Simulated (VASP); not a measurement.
# G0W0 gap of ZrS2 against strain, part 4 of 5

How does the quasiparticle gap of ZrS2 follow strain, and does the starting functional get the slope right? The cell is of the CdI2 type, one of the forms listed for this formula. The start is a cell from a database of measured crystal structures.

VASP 6.6.1, plane waves and PAW; the level of theory is named at each step.

So far, quasiparticle gap on the mesh (eV): step 5 (G0W0) 1.80. Also gap on the k-mesh (eV): step 4 (empty bands) 0.776; step 6 (ground state of a strained cell, scale 0.98) 0.697.

### Step 8. G0W0, scale 0.98

This step: G0W0 on PBE; plane waves and PAW (Zr_sv_GW, S_GW) (VASP 6.6.1).

G0W0 on the strained cell, with unchanged settings.

Input file INCAR:

```
SYSTEM = ZrS2
PREC = Accurate
ENCUT = 370
ISMEAR = 0
SIGMA = 0.01
LREAL = .FALSE.
GGA = PE
NBANDS = 280
LASPH = .TRUE.
ALGO = EVGW0
NELMGW = 1
ENCUTGW = 150
NOMEGA = 48
PRECFOCK = Fast
NBANDSGW = 24
LWAVE = .FALSE.
LCHARG = .FALSE.
```

Input file POSCAR:

```
ZrS2
1.0
    3.5573990598      0.0000000000      0.0000000000
   -1.7786995299      3.0807979571      0.0000000000
    0.0000000000      0.0000000000      5.8500000000
Zr S
1 2
Direct
    0.0000000000      0.0000000000      0.0000000000
    0.6666666667      0.3333333333      0.7494213468
    0.3333333333      0.6666666667      0.2505786532
```

Input file KPOINTS:

```
Automatic mesh
0
Gamma
6 6 4
0 0 0
```

PAW data sets: Zr_sv_GW and S_GW (PBE family, release 64).

Command:

```console
$ mpirun -np 8 vasp_std
```

The log of the run:

```text
[banner, memory and clock lines left out]
running    8 mpi-ranks, on    1 nodes
[...]
[... a notice as in an earlier step ...]

 [... a notice as in an earlier step ...]

 LDA part: xc-table for (Slater+PW92), standard interpolation
 found WAVECAR, reading the header
 POSCAR, INCAR and KPOINTS ok, starting setup
[...]
reading WAVECAR
 the WAVECAR file was read successfully
 initial charge from wavefunction
 available memory per node:     25.34 GB, setting MAXMEM to     25950

 The Fermi energy was updated, please check that it is located mid-gap
 values below the HOMO (VB) or above the LUMO (CB) will cause erroneous energies
 E-fermi :   5.6029

 calculate exact exchange contribution
 the WAVEDER file was read successfully
 [... a notice as in an earlier step ...]

energies w=
    0.000    0.000    0.734    0.000    1.465    0.000    2.191    0.000
    2.907    0.000    3.614    0.000    4.308    0.000    4.990    0.000
    5.659    0.000    6.316    0.000    6.961    0.000    7.595    0.000
[...]
total number of BLAS operations      24413.25 Gflops
NQ=  20    0.3333   -0.0000    0.5000,
|.........|.........|.........|.........|.........|.........|.........|.........
[... 15 lines left out ...]
|.........|.........|.........|.........|.........|.........|.........|.........
 performed      53506000 updates of chi_q(r,r)
 total number of BLAS operations      30720.11 Gflops
 resolving degeneracies of screened two electron integrals

 calculate QP shifts <psi_nk| G(iteration)W_0 |psi_nk>: iteration 1
 entering main loop
```

It took 16 min on 8 MPI ranks of Intel Xeon Platinum 8488C (Sapphire Rapids), shared host; peak memory 3.3 GiB.

OUTCAR, selected parts (step 8):

```text
 QP shifts <psi_nk| G(iteration)W_0 |psi_nk>: iteration 1
 for sc-GW calculations column KS-energies equals QP-energies in previous step
 and V_xc(KS)=  KS-energies - (<T + V_ion + V_H > + <T+V_H+V_ion>^1  + <V_x>^1)
 k-point   1 :       0.0000    0.0000    0.0000
  band No.  KS-energies  QP-energies   sigma(KS)   V_xc(KS)     V^pw_x(r,r')   Z            occupation Imag(sigma)
    ...
      9       2.4478       1.8784     -14.5205     -13.7440     -16.7658       0.7332       2.0000       0.3591
     10       5.2154       4.6183     -14.3754     -13.5752     -15.7879       0.7462       2.0000       0.2064
     11       5.2546       4.6691     -14.6038     -13.8246     -15.9496       0.7513       2.0000       0.1950
     12       5.2546       4.6691     -14.6038     -13.8246     -15.9496       0.7513       2.0000       0.1950
     13       6.8819       7.4392     -13.2910     -14.0293      -8.5152       0.7549       0.0000      -0.2667
     14       6.8819       7.4392     -13.2910     -14.0293      -8.5152       0.7549       0.0000      -0.2667
     15       7.4569       7.9662     -12.7991     -13.4800      -7.9380       0.7480       0.0000      -0.3069
     16      10.2608      10.8637     -13.6388     -14.4395      -9.0311       0.7530       0.0000      -0.3110
    ...

[... 2 parts as in an earlier step ...]

[... 1 further part left out ...]
[key lines of the parts left out:]
E-fermi :   5.6029
```

The gap is now 1.670 eV, -126 meV against the unstrained cell. Spin-orbit coupling is left out. VASP warns that the automatic setting of its frequency mesh failed and advises more k points, so the value is in doubt.

### Step 9. Ground state of a strained cell, scale 0.99

This step: PBE; plane waves and PAW (Zr_sv_GW, S_GW) (VASP 6.6.1).

The two in-plane lattice vectors are scaled by 0.99, at the same cutoff, mesh and band count, and the chain is run again.

Input file INCAR:

```
SYSTEM = ZrS2
PREC = Accurate
ENCUT = 370
EDIFF = 1E-08
NELM = 100
ISMEAR = 0
SIGMA = 0.01
LREAL = .FALSE.
ALGO = Normal
GGA = PE
NBANDS = 18
LASPH = .TRUE.
LORBIT = 11
LWAVE = .TRUE.
LCHARG = .FALSE.
KPAR = 8
```

Input file POSCAR:

```
ZrS2
1.0
    3.5936990502      0.0000000000      0.0000000000
   -1.7968495251      3.1122346710      0.0000000000
    0.0000000000      0.0000000000      5.8500000000
Zr S
1 2
Direct
    0.0000000000      0.0000000000      0.0000000000
    0.6666666667      0.3333333333      0.7494213468
    0.3333333333      0.6666666667      0.2505786532
```

KPOINTS is that of step 8.

Command:

```console
$ mpirun -np 8 vasp_std
```

The log of the run:

```text
[... set-up lines as in an earlier step ...]
 entering main loop
       N       E                     dE             d eps       ncg     rms          rms(c)
DAV:   1     0.136187536035E+03    0.13619E+03   -0.97430E+03   864   0.943E+02
DAV:   2    -0.152992915760E+02   -0.15149E+03   -0.14746E+03  1316   0.278E+02
DAV:   3    -0.260596806414E+02   -0.10760E+02   -0.10731E+02  1144   0.727E+01
DAV:   4    -0.263897787656E+02   -0.33010E+00   -0.32986E+00  1468   0.145E+01
[...]
DAV:  15    -0.230782838247E+02   -0.40215E-07   -0.41638E-07  1158   0.457E-03    0.323E-04
DAV:  16    -0.230782838470E+02   -0.22334E-07   -0.32410E-08  1130   0.128E-03    0.707E-05
DAV:  17    -0.230782838438E+02    0.32803E-08   -0.32083E-09   618   0.386E-04
   1 F= -.23078284E+02 E0= -.23078284E+02  d E =-.884470E-96
 writing wavefunctions
```

The job ended after 8.4 s (8 MPI ranks; peak memory 1.4 GiB; 62 s of CPU time).

OUTCAR, selected parts (step 9):

```text
  Total        2.2620833      2.2620833      1.3914637      0.0000000      0.0000000      0.0000000
  in kB       55.3922826     55.3922826     34.0731703      0.0000000      0.0000000      0.0000000
  external PRESSURE =      48.2859119 kB  Pullay stress =       0.0000000 kB

 POSITION                                       TOTAL-FORCE (eV/Angst)
 -----------------------------------------------------------------------------------
      0.00000      0.00000      0.00000         0.000000      0.000000     -0.000000
      1.79685      1.03741      4.38411         0.000000      0.000000     -0.196274
     -0.00000      2.07482      1.46589        -0.000000     -0.000000      0.196274
 -----------------------------------------------------------------------------------
    total drift:                               -0.000000      0.000000      0.000000

  FREE ENERGIE OF THE ION-ELECTRON SYSTEM (eV)
  ---------------------------------------------------
  free  energy   TOTEN  =       -23.0782838438 eV

  energy  without entropy=      -23.0782838438  energy(sigma->0) =      -23.07828384

[... 1 part as in an earlier step ...]

[... 2 further parts left out ...]
[key lines of the parts left out:]
E-fermi :   5.1920
```

The run ends at a pressure of 4.83 GPa, with forces up to 0.20 eV/Å.

### Step 10. Empty bands, scale 0.99

The empty bands are made again, for the run that follows.

Input file INCAR:

```
SYSTEM = ZrS2
PREC = Accurate
ENCUT = 370
ISMEAR = 0
SIGMA = 0.01
LREAL = .FALSE.
GGA = PE
NBANDS = 280
LASPH = .TRUE.
ALGO = Exact
NELM = 1
LWAVE = .TRUE.
LCHARG = .FALSE.
LOPTICS = .TRUE.
NEDOS = 1000
CSHIFT = 0.1
```

POSCAR is that of step 9.

KPOINTS is that of step 9.

Command:

```console
$ mpirun -np 8 vasp_std
```

The log of the run:

```text
[... set-up lines as in an earlier step ...]
 entering main loop
       N       E                     dE             d eps       ncg     rms          rms(c)
DIA:   1    -0.230782838456E+02   -0.23078E+02    0.00000E+00     0   0.000E+00
   1 F= -.23078284E+02 E0= -.23078284E+02  d E =-.550314E-47
 writing wavefunctions
 optical routines
 imaginary and real dielectric function
 recalculating local potential from charge density
 direction            1
 direction            2
 direction            3
```

Wall time 20 s (8 MPI ranks); peak memory 1.8 GiB.

OUTCAR, selected parts (step 10):

```text
  Total        2.2620319      2.2620319      1.3904838     -0.0000000      0.0000000      0.0000000
  in kB       55.3910241     55.3910241     34.0491762     -0.0000000      0.0000000      0.0000000
  external PRESSURE =      48.2770748 kB  Pullay stress =       0.0000000 kB

 POSITION                                       TOTAL-FORCE (eV/Angst)
 -----------------------------------------------------------------------------------
      0.00000      0.00000      0.00000         0.000000      0.000000      0.000000
      1.79685      1.03741      4.38411        -0.000000     -0.000000     -0.196350
     -0.00000      2.07482      1.46589         0.000000      0.000000      0.196350
 -----------------------------------------------------------------------------------
    total drift:                               -0.000000      0.000000      0.000000

  FREE ENERGIE OF THE ION-ELECTRON SYSTEM (eV)
  ---------------------------------------------------
  free  energy   TOTEN  =       -23.0782838456 eV

  energy  without entropy=      -23.0782838456  energy(sigma->0) =      -23.07828385

[... 2 parts as in an earlier step ...]

[... 1 further part left out ...]
[key lines of the parts left out:]
E-fermi :   5.1460
```

### Step 11. G0W0, scale 0.99

This step: G0W0 on PBE; plane waves and PAW (Zr_sv_GW, S_GW) (VASP 6.6.1).

Input file INCAR:

```
SYSTEM = ZrS2
PREC = Accurate
ENCUT = 370
ISMEAR = 0
SIGMA = 0.01
LREAL = .FALSE.
GGA = PE
NBANDS = 280
LASPH = .TRUE.
ALGO = EVGW0
NELMGW = 1
ENCUTGW = 150
NOMEGA = 48
PRECFOCK = Fast
NBANDSGW = 24
LWAVE = .FALSE.
LCHARG = .FALSE.
```

POSCAR is that of step 10.

KPOINTS is that of step 10.

Command:

```console
$ mpirun -np 8 vasp_std
```

The log of the run:

```text
[banner, memory and clock lines left out]
running    8 mpi-ranks, on    1 nodes
[...]
[... a notice as in an earlier step ...]

 [... a notice as in an earlier step ...]

 LDA part: xc-table for (Slater+PW92), standard interpolation
 found WAVECAR, reading the header
 POSCAR, INCAR and KPOINTS ok, starting setup
[...]
reading WAVECAR
 the WAVECAR file was read successfully
 initial charge from wavefunction
 available memory per node:     27.06 GB, setting MAXMEM to     27709

 The Fermi energy was updated, please check that it is located mid-gap
 values below the HOMO (VB) or above the LUMO (CB) will cause erroneous energies
 E-fermi :   5.4252

 calculate exact exchange contribution
 the WAVEDER file was read successfully
 [... a notice as in an earlier step ...]

energies w=
    0.000    0.000    0.735    0.000    1.468    0.000    2.194    0.000
    2.912    0.000    3.619    0.000    4.315    0.000    4.998    0.000
    5.668    0.000    6.326    0.000    6.972    0.000    7.607    0.000
[...]
total number of BLAS operations      25621.10 Gflops
NQ=  20    0.3333    0.0000    0.5000,
|.........|.........|.........|.........|.........|.........|.........|.........
[... 9 lines left out ...]
 total number of BLAS operations      29620.82 Gflops
NQ=  23    0.3333    0.1667    0.5000,
|.........|.........|.........|.........|.........|.........|.........|.........
 performed      51989000 updates of chi_q(r,r)
 total number of BLAS operations      31314.50 Gflops
NQ=  24    0.3333    0.3333    0.5000,
|.........|.........|.........|.........|.........|.........|.........|.........
 performed      53506000 updates of chi_q(r,r)
 total number of BLAS operations      32122.62 Gflops
 resolving degeneracies of screened two electron integrals

 calculate QP shifts <psi_nk| G(iteration)W_0 |psi_nk>: iteration 1
 entering main loop
```

Wall time 16 min (8 MPI ranks); peak memory 3.3 GiB; 2.1 h of CPU time.

From OUTCAR (step 11):

```text
 QP shifts <psi_nk| G(iteration)W_0 |psi_nk>: iteration 1
 for sc-GW calculations column KS-energies equals QP-energies in previous step
 and V_xc(KS)=  KS-energies - (<T + V_ion + V_H > + <T+V_H+V_ion>^1  + <V_x>^1)
 k-point   1 :       0.0000    0.0000    0.0000
  band No.  KS-energies  QP-energies   sigma(KS)   V_xc(KS)     V^pw_x(r,r')   Z            occupation Imag(sigma)
    ...
      9       2.2585       1.6813     -14.4660     -13.6777     -16.7058       0.7322       2.0000       0.3620
     10       5.0124       4.4189     -14.5630     -13.7721     -15.9216       0.7503       2.0000       0.1976
     11       5.0124       4.4189     -14.5630     -13.7721     -15.9216       0.7503       2.0000       0.1976
     12       5.0467       4.4465     -14.3512     -13.5460     -15.7587       0.7455       2.0000       0.2073
     13       6.6505       7.2155     -13.2309     -13.9808      -8.4465       0.7533       0.0000      -0.2715
     14       6.6505       7.2155     -13.2309     -13.9808      -8.4465       0.7533       0.0000      -0.2715
     15       7.2779       7.7992     -12.8032     -13.5032      -7.9079       0.7446       0.0000      -0.3159
     16       9.9746      10.5841     -13.6199     -14.4307      -9.0295       0.7517       0.0000      -0.3135
    ...

[... 2 parts as in an earlier step ...]

[... 1 further part left out ...]
[key lines of the parts left out:]
E-fermi :   5.4252
```

The gap is now 1.760 eV, -36 meV against the unstrained cell. Spin-orbit coupling is left out. VASP warns that the automatic setting of its frequency mesh failed and advises more k points, so the value is in doubt.

### Step 12. Ground state of a strained cell, scale 1.01

This step: PBE; plane waves and PAW (Zr_sv_GW, S_GW) (VASP 6.6.1).

The two in-plane lattice vectors are scaled by 1.01, at the same cutoff, mesh and band count, and the chain is run again.

Input file INCAR:

```
SYSTEM = ZrS2
PREC = Accurate
ENCUT = 370
EDIFF = 1E-08
NELM = 100
ISMEAR = 0
SIGMA = 0.01
LREAL = .FALSE.
ALGO = Normal
GGA = PE
NBANDS = 18
LASPH = .TRUE.
LORBIT = 11
LWAVE = .TRUE.
LCHARG = .FALSE.
KPAR = 8
```

Input file POSCAR:

```
ZrS2
1.0
    3.6662990310      0.0000000000      0.0000000000
   -1.8331495155      3.1751080986      0.0000000000
    0.0000000000      0.0000000000      5.8500000000
Zr S
1 2
Direct
    0.0000000000      0.0000000000      0.0000000000
    0.6666666667      0.3333333333      0.7494213468
    0.3333333333      0.6666666667      0.2505786532
```

KPOINTS is that of step 11.

Command:

```console
$ mpirun -np 8 vasp_std
```

The log of the run:

```text
[... set-up lines as in an earlier step ...]
 entering main loop
       N       E                     dE             d eps       ncg     rms          rms(c)
DAV:   1     0.141128344289E+03    0.14113E+03   -0.94770E+03   872   0.936E+02
DAV:   2    -0.149099815270E+02   -0.15604E+03   -0.15175E+03  1274   0.277E+02
DAV:   3    -0.263867298856E+02   -0.11477E+02   -0.11446E+02  1166   0.743E+01
DAV:   4    -0.267099579692E+02   -0.32323E+00   -0.32306E+00  1478   0.146E+01
[...]
DAV:  15    -0.231291435652E+02   -0.39180E-07   -0.40949E-07  1176   0.452E-03    0.266E-04
DAV:  16    -0.231291435919E+02   -0.26694E-07   -0.36376E-08  1200   0.136E-03    0.548E-05
DAV:  17    -0.231291435947E+02   -0.27719E-08   -0.41794E-09   602   0.434E-04
   1 F= -.23129144E+02 E0= -.23129144E+02  d E =-.145586E-34
 writing wavefunctions
```

Run time: 6.4 s. Hardware: 8 MPI ranks; peak memory 1.5 GiB; 46 s of CPU time.

Parts of OUTCAR (step 12):

```text
  Total        0.2187158      0.2187158      0.2385704      0.0000000      0.0000000      0.0000000
  in kB        5.1457485      5.1457485      5.6128697      0.0000000      0.0000000      0.0000000
  external PRESSURE =       5.3014555 kB  Pullay stress =       0.0000000 kB

 POSITION                                       TOTAL-FORCE (eV/Angst)
 -----------------------------------------------------------------------------------
      0.00000      0.00000      0.00000        -0.000000      0.000000      0.000000
      1.83315      1.05837      4.38411        -0.000000     -0.000000      0.196044
     -0.00000      2.11674      1.46589         0.000000      0.000000     -0.196044
 -----------------------------------------------------------------------------------
    total drift:                               -0.000000      0.000000      0.000000

  FREE ENERGIE OF THE ION-ELECTRON SYSTEM (eV)
  ---------------------------------------------------
  free  energy   TOTEN  =       -23.1291435947 eV

  energy  without entropy=      -23.1291435947  energy(sigma->0) =      -23.12914359

[... 1 part as in an earlier step ...]

[... 2 further parts left out ...]
[key lines of the parts left out:]
E-fermi :   4.8043
```

The run ends at a pressure of 0.53 GPa, with forces up to 0.20 eV/Å.

### Step 13. Empty bands, scale 1.01

The empty bands are made again, for the run that follows.

Input file INCAR:

```
SYSTEM = ZrS2
PREC = Accurate
ENCUT = 370
ISMEAR = 0
SIGMA = 0.01
LREAL = .FALSE.
GGA = PE
NBANDS = 280
LASPH = .TRUE.
ALGO = Exact
NELM = 1
LWAVE = .TRUE.
LCHARG = .FALSE.
LOPTICS = .TRUE.
NEDOS = 1000
CSHIFT = 0.1
```

POSCAR is that of step 12.

KPOINTS is that of step 12.

Command:

```console
$ mpirun -np 8 vasp_std
```

The log of the run:

```text
[... set-up lines as in an earlier step ...]
 entering main loop
       N       E                     dE             d eps       ncg     rms          rms(c)
DIA:   1    -0.231291435905E+02   -0.23129E+02    0.00000E+00     0   0.000E+00
   1 F= -.23129144E+02 E0= -.23129144E+02  d E =-.117829E-21
 writing wavefunctions
 optical routines
 imaginary and real dielectric function
 recalculating local potential from charge density
 direction            1
 direction            2
 direction            3
```

The job ended after 14 s (8 MPI ranks; peak memory 1.9 GiB; 1.8 min of CPU time).

From OUTCAR (step 13):

```text
  Total        0.2187622      0.2187622      0.2376904     -0.0000000      0.0000000      0.0000000
  in kB        5.1468389      5.1468389      5.5921648     -0.0000000      0.0000000      0.0000000
  external PRESSURE =       5.2952809 kB  Pullay stress =       0.0000000 kB

 POSITION                                       TOTAL-FORCE (eV/Angst)
 -----------------------------------------------------------------------------------
      0.00000      0.00000      0.00000        -0.000000      0.000000      0.000000
      1.83315      1.05837      4.38411         0.000000      0.000000      0.195979
     -0.00000      2.11674      1.46589         0.000000     -0.000000     -0.195979
 -----------------------------------------------------------------------------------
    total drift:                               -0.000000      0.000000      0.000000

  FREE ENERGIE OF THE ION-ELECTRON SYSTEM (eV)
  ---------------------------------------------------
  free  energy   TOTEN  =       -23.1291435905 eV

  energy  without entropy=      -23.1291435905  energy(sigma->0) =      -23.12914359

[... 2 parts as in an earlier step ...]

[... 1 further part left out ...]
[key lines of the parts left out:]
E-fermi :   4.7841
```

### A fault in the set-up: too few frequencies

One thing was left open. The log of the run of G0W0 on PBE for ZrS2 with 280 bands and a gap of 1.796 eV says:

```text
|     Automatic setting of frequency mesh for GW failed. Frequency mesh       |
|     properly not suitable for determining QP energies. Consider             |
|     increasing number of kpoints.                                           |
```

The input set NOMEGA = 48 and nothing else about the grid, which reaches 310 eV with a spacing of 0.61 eV near 10 eV. Its first step, 0.74 eV, is too large beside a starting gap of 0.78 eV. The warning suggests more k points, but the grid itself can be refined on the same mesh. A coarse grid also brings a wide broadening, because the default CSHIFT goes as OMEGAMAX/NOMEGA, and that shifts the quasiparticle levels.

The cure is more frequencies, with the end of the grid's dense part (OMEGAMAX) set by hand. CSHIFT is fixed as well, or the broadening would change with every grid. After a fresh ground state and empty bands, the GW step runs with these changes:

```diff
-NOMEGA = 48
+NOMEGA = 384
+MAXMEM = 1400
+OMEGAMAX = 30
+CSHIFT = 0.2
```

MAXMEM only caps each rank's memory. All runs of the test:

| run | NOMEGA | OMEGAMAX (eV) | CSHIFT (eV) | spacing near 10 eV (eV) | grid warning | gap (eV) | wall time |
| --- | --- | --- | --- | --- | --- | --- | --- |
| first run | 48 | default | default | 0.61 | yes | 1.796 | 15 min |
| the same again | 48 | default | default | 0.61 | yes | 1.796 | 15 min |
| test | 192 | 30 | 0.4 | 0.30 | no | 1.659 | 8.8 min |
| test | 192 | 30 | 0.2 | 0.30 | no | 1.633 | 8.7 min |
| rerun | 384 | 30 | 0.2 | 0.15 | no | 1.635 | 16 min |

Doubling the grid from 192 to 384 points moves the gap by 2 meV, and the warning is gone. Halving the broadening from 0.4 to 0.2 eV moves it by 27 meV. So the frequency integration is now good to about 0.03 eV. Differences are taken before rounding. The first run was on 8 MPI ranks of Intel Xeon Platinum 8488C (Sapphire Rapids), shared host. The new runs used another build of VASP 6.6.1, on 14 MPI ranks of AMD EPYC (Zen 4) in a virtual machine, shared host.

Each of these GW runs was repeated in this way:

| run | first gap (eV) | rerun (eV) | change (eV) | direct gap (eV) | NOMEGA | last doubling (eV) | wall time, on various hosts |
| --- | --- | --- | --- | --- | --- | --- | --- |
| G0W0 on PBE, first cell vector 3.630 Å | 1.796 | 1.635 | -0.162 | 2.659 → 2.483 | 48 → 384 | +0.002 | 15 min (8 ranks) → 16 min (14 ranks) |
| G0W0 on PBE, first cell vector 3.557 Å (step 8) | 1.670 | 1.515 | -0.155 | 2.553 → 2.381 | 48 → 384 | 0.000 | 16 min (8 ranks) → 13 min (14 ranks) |
| G0W0 on PBE, first cell vector 3.594 Å (step 11) | 1.760 | 1.601 | -0.160 | 2.610 → 2.436 | 48 → 384 | +0.002 | 16 min (8 ranks) → 17 min (14 ranks) |

The coarse grids put every gap about 0.16 eV too high. The reruns' values replace them. Differences between these gaps change by up to 0.007 eV. Anything else that rests on VASP's first quasiparticle levels still carries the first grid's error. The reruns keep the bands, response cutoff and k mesh of the first, so they say nothing about convergence in those.

(Continued in part 5 of 5.)

[Lines on the potential files, build, host, timing and source positions are cut from VASP's logs without a mark.]

[Logs are printed without paths, hosts, clocks, repeated set-up lines and the standing remarks that a program may print on its own settings, such as how far it seeks lower states.]

[Hosts, paths, dates, database ids (printed as entryN), source tags and the programs' standing remarks are cut or masked in the printed files.]

[Pressures printed for these runs are not shown converged in the cutoff: they can be off by several GPa and have the wrong sign.]

[In band tables of VASP the shares of atoms and orbitals are scaled to a sum of 1 inside the atoms' spheres.]
